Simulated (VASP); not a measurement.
# ZrS (Fm-3m) in VASP: notebook

ZrS is run at these levels: PBEsol; tasks: single point, relaxation of cell and atoms.

Everything below comes from runs of VASP 6.6.1. Logs are shortened: lines on timing, memory, paths and dates and some standing lists are left out, and cuts for length are marked.

## 1. The cell of the first run

The structure is cubic, space group Fm-3m (No. 225). Conventional cell: a = 5.170 Å, b = 5.170 Å, c = 5.170 Å, α = 90.00°, β = 90.00°, γ = 90.00°. Within 3.4 Å of Zr (site symmetry m-3m) lie 6 S at 2.59 Å. S (site symmetry m-3m) has 6 Zr at 2.59 Å within 3.4 Å.

## 2. Single point, PBEsol

The input, INCAR:

```
  ALGO = Normal
  EDIFF = 1E-6
  ENCUT = 520
  GGA = PS
  ISIF = 2
  ISMEAR = 0
  LASPH = T
  LCHARG = F
  LREAL = F
  LWAVE = F
  NBANDS = 16
  NELM = 80
  PREC = Accurate
  SIGMA = 0.1
```

The input, KPOINTS:

```
k-points
0
Gamma
  6 6 6
```

The input, POSCAR:

```
ZrS
1.0
    0.0000000000      2.5850464901      2.5850464901
    2.5850464901      0.0000000000      2.5850464901
    2.5850464901      2.5850464901      0.0000000000
Zr S
1 1
Direct
    0.0000000000      0.0000000000      0.0000000000
    0.5000000000      0.5000000000      0.5000000000
```

Potentials or basis: VASP PAW PBE potentials, release 64 (Zr_sv, S).

On the command line:

```sh
cat potpaw_PBE.64/Zr_sv/POTCAR potpaw_PBE.64/S/POTCAR > POTCAR
mpirun -np 1 vasp_std > vasp.out
```

OUTCAR:

```text
EDIFF = 1E-6
   ENCUT = 520
   GGA = PS
   ISIF = 2
   ISMEAR = 0
   LASPH = T
   LREAL = F
   NELM = 80
   PREC = Accurate

 ion  position               nearest neighbor table
   1  0.000  0.000  0.000-   2 2.59   2 2.59   2 2.59   2 2.59   2 2.59   2 2.59
   2  0.500  0.500  0.500-   1 2.59   1 2.59   1 2.59   1 2.59   1 2.59   1 2.59

  LATTYP: Found a face centered cubic cell.
 ALAT       =     5.1700929802

  Lattice vectors:

 A1 = (   0.0000000000,   2.5850464901,   2.5850464901)
 A2 = (   2.5850464901,   0.0000000000,   2.5850464901)
 A3 = (   2.5850464901,   2.5850464901,   0.0000000000)

Analysis of symmetry for initial positions (statically):
=====================================================================
 Subroutine PRICEL returns:
 Original cell was already a primitive cell.

 Routine SETGRP: Setting up the symmetry group for a
 face centered cubic supercell.

 Subroutine GETGRP returns: Found 48 space group operations
 (whereof 48 operations were pure point group operations)
 out of a pool of 48 trial point group operations.

The static configuration has the point symmetry O_h .

Analysis of symmetry for dynamics (positions and initial velocities):
=====================================================================
 Subroutine PRICEL returns:
 Original cell was already a primitive cell.

 Routine SETGRP: Setting up the symmetry group for a
 face centered cubic supercell.

 Subroutine GETGRP returns: Found 48 space group operations
 (whereof 48 operations were pure point group operations)
 out of a pool of 48 trial point group operations.

The dynamic configuration has the point symmetry O_h .

 Subroutine INISYM returns: Found 48 space group operations
 (whereof 48 operations are pure point group operations),
 and found     1 'primitive' translations

----------------------------------------------------------------------------------------

                                     Primitive cell

  volume of cell :      34.5490

  direct lattice vectors                    reciprocal lattice vectors
     0.000000000  2.585046490  2.585046490    -0.193420119  0.193420119  0.193420119
     2.585046490  0.000000000  2.585046490     0.193420119 -0.193420119  0.193420119
     2.585046490  2.585046490  0.000000000     0.193420119  0.193420119 -0.193420119

  length of vectors
     3.655807806  3.655807806  3.655807806     0.335013473  0.335013473  0.335013473

  position of ions in fractional coordinates (direct lattice)
     0.000000000  0.000000000  0.000000000
     0.500000000  0.500000000  0.500000000

  ion indices of the primitive-cell ions
   primitive index   ion index
                 1           1
                 2           2

----------------------------------------------------------------------------------------

 KPOINTS: k-points

Automatic generation of k-mesh.
 Grid dimensions read from file:
 generate k-points for:    6    6    6

 Generating k-lattice:

  Cartesian coordinates                     Fractional coordinates (reciprocal lattice)
    -0.032236687  0.032236687  0.032236687     0.166666667  0.000000000  0.000000000
     0.032236687 -0.032236687  0.032236687     0.000000000  0.166666667  0.000000000
     0.032236687  0.032236687 -0.032236687     0.000000000  0.000000000  0.166666667

  Length of vectors
     0.055835579  0.055835579  0.055835579

  Shift w.r.t. Gamma in fractional coordinates (k-lattice)
     0.000000000  0.000000000  0.000000000

 Subroutine IBZKPT returns following result:
 ===========================================

 Found     16 irreducible k-points:

 Following reciprocal coordinates:
            Coordinates               Weight
  0.000000  0.000000  0.000000      1.000000
  0.166667  0.000000  0.000000      8.000000
  0.333333  0.000000  0.000000      8.000000
  0.500000  0.000000  0.000000      4.000000
  0.166667  0.166667  0.000000      6.000000
  0.333333  0.166667  0.000000     24.000000
[... 8 lines left out ...]
 -0.333333  0.333333  0.166667     24.000000
 -0.333333  0.500000  0.166667     12.000000
   k-points           NKPTS =     16   k-points in BZ     NKDIM =     16   number of bands    NBANDS=     16
   number of dos      NEDOS =    301   number of ions     NIONS =      2
   total plane-waves  NPLWV =  21952
   dimension x,y,z NGX =    28 NGY =   28 NGZ =   28
   dimension x,y,z NGXF=    56 NGYF=   56 NGZF=   56
   ions per type =               1   1
   NGX,Y,Z   is equivalent  to a cutoff of  12.73, 12.73, 12.73 a.u.
   NGXF,Y,Z  is equivalent  to a cutoff of  25.47, 25.47, 25.47 a.u.
 SYSTEM =  unknown system
   PREC   = accura    normal or accurate (medium, high low for compatibility)
   ISTART =      0    job   : 0-new  1-cont  2-samecut
   ICHARG =      2    charge: 1-file 2-atom 10-const
   ISPIN  =      1    spin polarized calculation?
   LNONCOLLINEAR =      F non collinear calculations
   LSORBIT =      F    spin-orbit coupling
   LASPH  =      T    aspherical Exc in radial PAW
   ENCUT  =  520.0 eV  38.22 Ry    6.18 a.u.   6.80  6.80  6.80*2*pi/ulx,y,z
   NELM   =     80;   NELMIN=  2; NELMDL= -5     # of ELM steps
   EDIFF  = 0.1E-05   stopping-criterion for ELM
   LREAL  =      F    real-space projection
   EDIFFG = 0.1E-04   stopping-criterion for IOM
   NSW    =      0    number of steps for IOM
   IBRION =     -1    ionic relax: 0-MD 1-quasi-New 2-CG
   NFREE  =      0    steps in history (QN), initial steepest desc. (CG)
   ISIF   =      2    stress and relaxation
   ISYM   =      2    0-nonsym 1-usesym 2-fastsym
   POTIM  = 0.5000    time-step for ionic-motion
   TEBEG  =    0.0;   TEEND  =   0.0 temperature during run
   PSTRESS=    0.0 pullay stress
   NELECT =      18.0000    total number of electrons
   NUPDOWN=      -1.0000    fix difference up-down
   EMIN   =  10.00;   EMAX   =-10.00  energy-range for DOS
   EFERMI =   0.00;   METHOD = LEGACY
   ISMEAR =     0;   SIGMA  =   0.10  broadening in eV -4-tet -1-fermi 0-gaus
   EFERMI_NEDOS =   21; number of points for ismear=-14 and -15
   IALGO  =     38    algorithm
   IMIX   =      4    mixing-type and parameters
     AMIX     =   0.40;   BMIX     =  1.00
     AMIX_MAG =   1.60;   BMIX_MAG =  1.00
  volume/ion in A,a.u.               =      17.27       116.57
  Fermi-wavevector in a.u.,A,eV,Ry     =   1.317308  2.489351 23.610193  1.735300
  Thomas-Fermi vector in A             =   2.447358
   LORBIT       =      0    0 simple, 1 ext, 2 COOP (PROOUT), +10 PAW based schemes
   GGA     = PS    functional components
   LHFCALC =     F    Hartree Fock is set to
   AEXX    =    0.0000 exact exchange contribution
   IVDW    =     0    specifies the selected vdW correction
   LEPSILON=     F    determine dielectric tensor
   LRPA    =     F    only Hartree local field effects (RPA)
 non-spin polarized calculation
 Gauss-broadening in eV      SIGMA  =   0.10
  energy-cutoff  :      520.00
  volume of cell :       34.55
 maximum number of plane-waves:       941
   NGX = 13   NGY = 13   NGZ = 13

 number of electron      17.9999999 magnetization

 Free energy of the ion-electron system (eV)
  ---------------------------------------------------
  ext. energy  EPLUGINS =         0.00000000
  ---------------------------------------------------
  free energy    TOTEN  =       -16.47004108 eV

  energy without entropy =      -16.45716670  energy(sigma->0) =      -16.46360389

 E-fermi :  11.2800     XC(G=0): -11.6847

 val. band max:       11.2364595260   @ k =   0.3333   0.0000   0.0000
 cond. band min:      11.2892671196   @ k =  -0.3333   0.3333   0.1667
 fundamental gap:      0.0528075937
 Fermi energy:        11.2800164306

 k-point     1 :       0.0000    0.0000    0.0000
  band No.  band energies     occupation
      1     -38.6284      2.00000
      2     -16.6255      2.00000
      3     -16.6255      2.00000
      4     -16.6255      2.00000
      5      -4.8409      2.00000
      6       7.6684      2.00000
[... 8 lines left out ...]
     15      18.3139      0.00000
     16      23.9660      0.00000

 k-point     2 :       0.1667    0.0000    0.0000
  band No.  band energies     occupation
      1     -38.6201      2.00000
      2     -16.7356      2.00000
      3     -16.6346      2.00000
      4     -16.6346      2.00000
      5      -4.4671      2.00000
      6       6.0035      2.00000
[... 8 lines left out ...]
     15      19.3291      0.00000
     16      22.2708      0.00000

 k-point     3 :       0.3333    0.0000    0.0000
  band No.  band energies     occupation
      1     -38.6035      2.00000
      2     -16.9463      2.00000
      3     -16.6529      2.00000
      4     -16.6529      2.00000
      5      -3.6185      2.00000
      6       3.8696      2.00000
[... 8 lines left out ...]
     15      19.3791      0.00000
     16      19.3791      0.00000

 k-point     4 :       0.5000    0.0000    0.0000
  band No.  band energies     occupation
      1     -38.5951      2.00000
      2     -17.0473      2.00000
      3     -16.6620      2.00000
      4     -16.6620      2.00000
      5      -3.1055      2.00000
      6       2.9262      2.00000
[... 8 lines left out ...]
     15      17.2072      0.00000
     16      17.2072      0.00000
[... 172 lines left out ...]
 k-point    14 :       0.5000    0.3333    0.1667
  band No.  band energies     occupation
      1     -38.5927      2.00000
      2     -16.9185      2.00000
      3     -16.7688      2.00000
      4     -16.6992      2.00000
      5      -3.6067      2.00000
      6       4.0546      2.00000
[... 8 lines left out ...]
     15      17.7880      0.00000
     16      19.3462      0.00000

 k-point    15 :      -0.3333    0.3333    0.1667
  band No.  band energies     occupation
      1     -38.5873      2.00000
      2     -16.9280      2.00000
      3     -16.8076      2.00000
      4     -16.7236      2.00000
      5      -3.4808      2.00000
      6       4.1501      2.00000
[... 8 lines left out ...]
     15      19.2194      0.00000
     16      19.7264      0.00000

 k-point    16 :      -0.3333    0.5000    0.1667
  band No.  band energies     occupation
      1     -38.5847      2.00000
      2     -16.9044      2.00000
      3     -16.8055      2.00000
      4     -16.7716      2.00000
      5      -3.6927      2.00000
      6       4.9623      2.00000
[... 8 lines left out ...]
     15      19.1575      0.00000
     16      20.6796      0.00000

------------------------ aborting loop because EDIFF is reached ----------------------------------------

  FORCE on cell =-STRESS in cart. coord.  units (eV):
  Direction    XX          YY          ZZ          XY          YZ          ZX
  --------------------------------------------------------------------------------------
  -------------------------------------------------------------------------------------
  Total        0.0494124      0.0494124      0.0494124      0.0000000     -0.0000000      0.0000000
  in kB        2.2914574      2.2914574      2.2914574      0.0000000     -0.0000000      0.0000000
  external PRESSURE =       2.2914574 kB  Pullay stress =       0.0000000 kB

 VOLUME and BASIS-vectors are now :
 -----------------------------------------------------------------------------
  energy-cutoff  :      520.00
  volume of cell :       34.55
      direct lattice vectors                 reciprocal lattice vectors
     0.000000000  2.585046490  2.585046490    -0.193420119  0.193420119  0.193420119
     2.585046490  0.000000000  2.585046490     0.193420119 -0.193420119  0.193420119
     2.585046490  2.585046490  0.000000000     0.193420119  0.193420119 -0.193420119

 POSITION                                       TOTAL-FORCE (eV/Angst)
 -----------------------------------------------------------------------------------
      0.00000      0.00000      0.00000         0.000000      0.000000      0.000000
      2.58505      2.58505      2.58505        -0.000000     -0.000000     -0.000000
 -----------------------------------------------------------------------------------
    total drift:                                0.000000      0.000000      0.000000

  FREE ENERGIE OF THE ION-ELECTRON SYSTEM (eV)
  ---------------------------------------------------
  free  energy   TOTEN  =       -16.4700410826 eV

  energy  without entropy=      -16.4571667029  energy(sigma->0) =      -16.46360389
```

Run time: 14 s. Hardware: 1 thread of AMD EPYC 7R43 (Zen 3), shared host; peak memory 0.12 GiB.

What came out:

```
Free energy            : -16.4700 eV
Pressure               : 0.2 GPa
Band gap on the k mesh : zero (band 9 reaches 12.74 eV, above the bottom of band 10 at 9.71 eV)
```

Caveat: the PAW data sets were made with another functional, which shifts forces and pressure a little.

## 3. Relaxation of cell and atoms, PBEsol

This run uses another cell than the first one, of 18.09 Å³/atom, 1.047 times its volume.

The input, INCAR:

```
SYSTEM = ZrS
PREC = Accurate
ENCUT = 600
EDIFF = 1E-6
ISMEAR = 0
SIGMA = 0.1
LREAL = .FALSE.
LASPH = .TRUE.
NELM = 60
ALGO = Normal
ISIF = 3
LWAVE = .FALSE.
LCHARG = .FALSE.
GGA = PS
IBRION = 2
NSW = 80
EDIFFG = -0.01
```

The input, KPOINTS:

```
regular mesh
0
G
  2 2 2
  0 0 0
```

The input, POSCAR:

```
ZrS
1.0
    0.0000000000      2.6250000000      2.6250000000
    2.6250000000      0.0000000000      2.6250000000
    2.6250000000      2.6250000000      0.0000000000
Zr S
1 1
Direct
    0.0000000000      0.0000000000      0.0000000000
    0.5000000000      0.5000000000      0.5000000000
```

Potentials or basis: VASP PAW PBE potentials, release 64 (Zr_sv, S).

On the command line:

```sh
cat potpaw_PBE.64/Zr_sv/POTCAR potpaw_PBE.64/S/POTCAR > POTCAR
mpirun -np 1 vasp_std > vasp.out
```

Wall time 17 s (1 thread of AMD EPYC 7R43 (Zen 3), shared host); peak memory 0.14 GiB.

Results (log left out):

```yaml
Free_energy: -16.9853 eV
Relaxed_volume: 17.22 Å³/atom
Relaxed_cell: a = 3.652 Å, b = 3.652 Å, c = 3.652 Å, α = 60.00°, β = 60.00°, γ = 60.00°
Space_group_after_relaxing_to_0.05_Å: Fm-3m (No. 225)
Energy_gained_by_relaxing: 20.3 meV/atom
Ionic_steps: 4
Pressure_after_relaxing: 0.0 GPa
```

The path:
| step | energy change (eV) | largest force (eV/Å) | pressure (GPa) | volume (Å³) |
| --- | --- | --- | --- | --- |
| 1 | 0.0000 | 0.0000 | -7.15 | 36.18 |
| 2 | 0.0514 | 0.0000 | 13.46 | 32.11 |
| 3 | -0.0405 | 0.0000 | -0.14 | 34.48 |
| 4 | -0.0405 | 0.0000 | 0.01 | 34.44 |

Final structure:
```cif
data_structure
_symmetry_space_group_name_H-M 'P 1'
_symmetry_Int_Tables_number 1
_cell_length_a 3.6520
_cell_length_b 3.6520
_cell_length_c 3.6520
_cell_angle_alpha 60.000
_cell_angle_beta 60.000
_cell_angle_gamma 60.000
_cell_volume 34.44
loop_
_atom_site_label
_atom_site_type_symbol
_atom_site_fract_x
_atom_site_fract_y
_atom_site_fract_z
_atom_site_occupancy
Zr1 Zr 0.00000 0.00000 0.00000 1
S1 S 0.50000 0.50000 0.50000 1
```

Levels at points of the mesh, in eV from the Fermi level:
```
           k point  band 6  band 7  band 8  band 9  band 10  band 11  band 12  band 13
(0.00, 0.00, 0.00)   -3.05   -3.05   -3.05   -1.31    -1.31    -1.31    -0.55    -0.55
(0.50, 0.00, 0.00)   -7.95   -5.79   -5.79    1.71     1.71     2.14     2.15     6.20
(0.50, 0.50, 0.00)   -5.98   -4.05   -4.05   -3.53     0.73     2.66     2.66     3.25
```

Caveat: the k points lie up to 1.05 Å⁻¹ apart in the final cell; the bands computed are all filled at some k points, so no gap is given; the PAW data sets were made with another functional, which shifts forces and pressure a little.

## 4. Single point, PBEsol

This run uses another cell than the first one, of 17.22 Å³/atom, 0.997 times its volume.

The input, INCAR:

```
PREC = Accurate
ENCUT = 520
EDIFF = 1E-7
ISMEAR = 0
SIGMA = 0.1
LREAL = F
LASPH = T
NELM = 60
ALGO = Normal
ISIF = 2
LWAVE = F
LCHARG = F
GGA = PS
NBANDS = 16
```

The input, KPOINTS:

```
regular mesh
0
Gamma
  8 8 8
```

The input, POSCAR:

```
ZrS
1.0
    0.0000000000      2.5821594551      2.5821594551
    2.5821594551      0.0000000000      2.5821594551
    2.5821594551      2.5821594551      0.0000000000
Zr S
1 1
Direct
    0.0000000000      0.0000000000      0.0000000000
    0.5000000000      0.5000000000      0.5000000000
```

On the command line:

```sh
cat potpaw_PBE.64/Zr_sv/POTCAR potpaw_PBE.64/S/POTCAR > POTCAR
mpirun -np 1 vasp_std > vasp.out
```

Run time: 23 s. Hardware: 1 thread of AMD EPYC 7R43 (Zen 3), shared host; peak memory 0.12 GiB.

It converged, with:

```yaml
Free_energy: -16.5114 eV
Pressure: 0.2 GPa
Band_gap_on_the_k_mesh: zero (band 9 reaches 12.83 eV, above the bottom of band 10 at 9.76 eV)
```

Levels at points of the mesh, in eV from the Fermi level:
| k point | band 5 | band 6 | band 7 | band 8 | band 9 | band 10 | band 11 | band 12 | band 13 | band 14 |
| --- | --- | --- | --- | --- | --- | --- | --- | --- | --- | --- |
| (0.00, 0.00, 0.00) | -16.12 | -3.59 | -3.59 | -3.59 | -1.53 | -1.53 | -1.53 | -0.79 | -0.79 | 2.15 |
| (0.50, 0.00, 0.00) | -14.37 | -8.34 | -6.22 | -6.22 | 1.54 | 1.54 | 1.86 | 1.90 | 5.87 | 5.87 |
| (0.50, 0.50, 0.00) | -15.23 | -6.40 | -4.55 | -4.55 | -3.75 | 0.49 | 2.51 | 2.51 | 2.96 | 3.62 |

Caveat: the PAW data sets were made with another functional, which shifts forces and pressure a little.

## 5. Overview

```csv
task,cell,k mesh,cutoff (eV),gap on the mesh (eV),pressure (GPa)
single point,"a = 3.656 Å, angles 60.0°, 2 atoms",6 × 6 × 6,520,none,0.2
relaxation of cell and atoms,"relaxed from a = 3.712 Å, angles 60.0°, 2 atoms",2 × 2 × 2,600,-,0.0
single point,"a = 3.652 Å, angles 60.0°, 2 atoms",8 × 8 × 8,520,none,0.2
```

Alike in all rows: level PBEsol; potentials or basis VASP PAW PBE potentials, release 64 (Zr_sv, S); no spin polarisation; smearing gaussian 0.1 eV.

Caveats: some runs use coarse meshes; the PAW data sets were made with another functional, which shifts forces and pressure a little; the bands computed are all filled at some k points, so no gap is given (some runs).

Total energies depend on the potentials used, so only differences within one code and one set of settings carry meaning.

The «fundamental gap» in VASP's log is the distance between the sampled levels on either side of the Fermi energy, which even a metal has on a finite mesh.

Checking the settings:

There is a warning in the output of one of the VASP runs behind these results (ZrS, PBEsol, 2×2×2 mesh):

```
Your highest band is occupied at some k-points! Unless you are
performing a calculation for an insulator or semiconductor, without
unoccupied bands, you have included TOO FEW BANDS!! Please increase
the parameter NBANDS in file INCAR to ensure that the highest band
is unoccupied at all k-points. It is always recommended to include
a few unoccupied bands to accelerate the convergence of
molecular-dynamics runs (even for insulators or semiconductors),
since the presence of unoccupied bands improves wavefunction
prediction and helps to suppress 'band-crossings'.
```

With 13 bands the highest one wasn't always empty. A run without an empty band can't tell whether further states should be occupied, and if they should, its results are off.

The run was repeated with this line in the INCAR, and nothing else changed:

```
NBANDS = 19
```

The warning no longer appears.

|  | first run | second run |
| --- | --- | --- |
| energy per atom, σ → 0 (eV) | -8.4927 | -8.4927 |
| relaxed volume per atom (Å³) | 17.22 | 17.22 |
| relaxed length of the first cell vector (Å) | 3.652 | 3.652 |

Here the values hardly move, which could only be known by checking.

Both runs used VASP 6.6.1, the later one in a build with local bug fixes. The second took 16 s on one core of an Intel Xeon Platinum 8375C, on a shared host.
